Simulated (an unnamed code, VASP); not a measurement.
CsEu3: VASP beside the unnamed code

```
CELL_PARAMETERS angstrom
0.00000 4.60397 4.60397
4.60397 0.00000 4.60397
4.60397 4.60397 0.00000
ATOMIC_POSITIONS crystal
Cs 0.00000 0.00000 0.00000
Eu 0.25000 0.25000 0.25000
Eu 0.75000 0.75000 0.75000
Eu 0.50000 0.50000 0.50000
```

Alike in both runs: task single point; functional PBE; k mesh 4 × 4 × 4; occupations fermi-dirac, width 0.1 eV; collinear spin.

|  | VASP | unnamed code |
| --- | --- | --- |
| version | VASP 6.6.1 | unnamed code |
| potentials or method | VASP PAW PBE potentials, release 64 (Cs_sv, Eu), cutoff 520 eV | plane waves, PAW |
| valence electrons in the cell | 60 | 60 |

|  | VASP | unnamed code | unnamed code less VASP |
| --- | --- | --- | --- |
| pressure (GPa) | 0.6 | 0.8 | +0.16 |
| net moment per atom (μB) | 5.65 | 5.71 | +0.063 |
| size of the moment on the site where the two differ most (μB) | 6.73 | 7.18 | +0.454 |

Site moments also hang on the region over which each program counts them. The unnamed code's warnings: given moment on shells.

Spin-orbit coupling is off throughout. Noted on VASP's run: the highest band isn't always empty, so the run may have too few bands.

Refining the calculation:

The output of the VASP run above holds a warning:

```
Your highest band is occupied at some k-points! Unless you are
performing a calculation for an insulator or semiconductor, without
unoccupied bands, you have included TOO FEW BANDS!! Please increase
the parameter NBANDS in file INCAR to ensure that the highest band
is unoccupied at all k-points. It is always recommended to include
a few unoccupied bands to accelerate the convergence of
molecular-dynamics runs (even for insulators or semiconductors),
since the presence of unoccupied bands improves wavefunction
prediction and helps to suppress 'band-crossings'.
```

With 42 bands the highest one wasn't always empty. A run without an empty band can't tell whether further states should be occupied, and if they should, its results are off.

The run was repeated with this line in the INCAR, all else as before:

```
NBANDS = 59
```

The warning no longer appears.

|  | first run | second run |
| --- | --- | --- |
| size of the cell's net moment (μB) | 22.59 | 22.80 |

With the change the net moment rises by 0.21 μB. As far as this setting goes, the second run's values are the better ones. The other settings and the input cell are as before, and weren't tested.

Both runs used VASP 6.6.1, the later one in a build with local bug fixes that don't change this comparison.

The unnamed-code run was driven by a Python script, launched with `python eos.py`.
